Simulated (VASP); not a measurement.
The system is Si.

```xyz
4
Lattice="2.7692 0.0000 0.0000 -1.3846 2.3982 0.0000 0.0000 0.0000 9.0441" Properties=species:S:1:pos:R:3 pbc="T T T"
Si    0.0000    0.0000    0.0000
Si    0.0000    0.0000    4.5221
Si    0.0000    1.5988    2.2610
Si    1.3846    0.7994    6.7831
```

This isn't the form of Si at room conditions, which is diamond.

```yaml
Program: VASP 6.6.1
Task: relaxation of cell and atoms
Functional: BLYP
Potentials_or_basis: VASP PAW PBE potentials, release 64 (Si)
Cutoff: 600 eV
k_mesh: 13 × 13 × 4
Occupations: fermi-dirac, width 0.1 eV
Spin: no spin polarisation
```

At the start: pressure 6.4 GPa; volume 15.02 Å³/atom.

Question: How do energy, volume and symmetry change on relaxing?

Answer: Over 8 steps the energy falls by 29.1 meV/atom and the volume is 16.57 Å³/atom (+10.4 %); space group P6_3/mmc (No. 194, to 0.1 Å) before and after.

Step by step:
```
step  energy change (eV)  largest force (eV/Å)  pressure (GPa)  volume (Å³)
   1              0.0000                0.0000            6.41        60.06
   2             -0.1132                0.0000            0.65        65.44
   3             -0.1150                0.0000           -0.07        66.33
   4             -0.1150                0.0000            0.03        66.20
   5             -0.1156                0.0000            0.04        66.18
   6             -0.1164                0.0000            0.09        66.14
   7             -0.1164                0.0000            0.10        66.14
   8             -0.1164                0.0000           -0.02        66.29
```

Final structure:
```
Si
1.0
     2.84229    0.00000    0.00000
    -1.42115    2.46150    0.00000
     0.00000    0.00000    9.47484
Si
4
Direct
  0.00000 0.00000 0.00000
  0.00000 0.00000 0.50000
  0.33333 0.66667 0.25000
  0.66667 0.33333 0.75000
```

Caveat: the highest band isn't always empty, so the run may have too few bands; the PAW data sets were made with another functional, which shifts forces and pressure a little.

The BLYP cell relaxation behind this (4 atoms in its input) took 3.6 min on one MPI rank of Intel Xeon Platinum 8488C (Sapphire Rapids). Command: `mpirun -np 1 vasp_std > vasp.out`. The host was shared with other jobs.

Checking the settings:

The output of the VASP run above holds a warning:

```
Your highest band is occupied at some k-points! Unless you are
performing a calculation for an insulator or semiconductor, without
unoccupied bands, you have included TOO FEW BANDS!! Please increase
the parameter NBANDS in file INCAR to ensure that the highest band
is unoccupied at all k-points. It is always recommended to include
a few unoccupied bands to accelerate the convergence of
molecular-dynamics runs (even for insulators or semiconductors),
since the presence of unoccupied bands improves wavefunction
prediction and helps to suppress 'band-crossings'.
```

With 12 bands the highest one wasn't always empty. A run without an empty band can't tell whether further states should be occupied, and if they should, its results are off.

So the calculation was run again with this line in the INCAR, and nothing else changed:

```
NBANDS = 18
```

The warning no longer appears.

|  | first run | second run |
| --- | --- | --- |
| relaxed volume per atom (Å³) | 16.57 | 16.57 |
| relaxed length of the first cell vector (Å) | 2.842 | 2.842 |
| relaxed length of the third cell vector (Å) | 9.475 | 9.475 |

Here the values hardly move, which could only be known by checking.

Both runs used VASP 6.6.1, the later one in a build with local bug fixes. The second took 195 s on one core of an Intel Xeon 6975P-C, on a shared host.
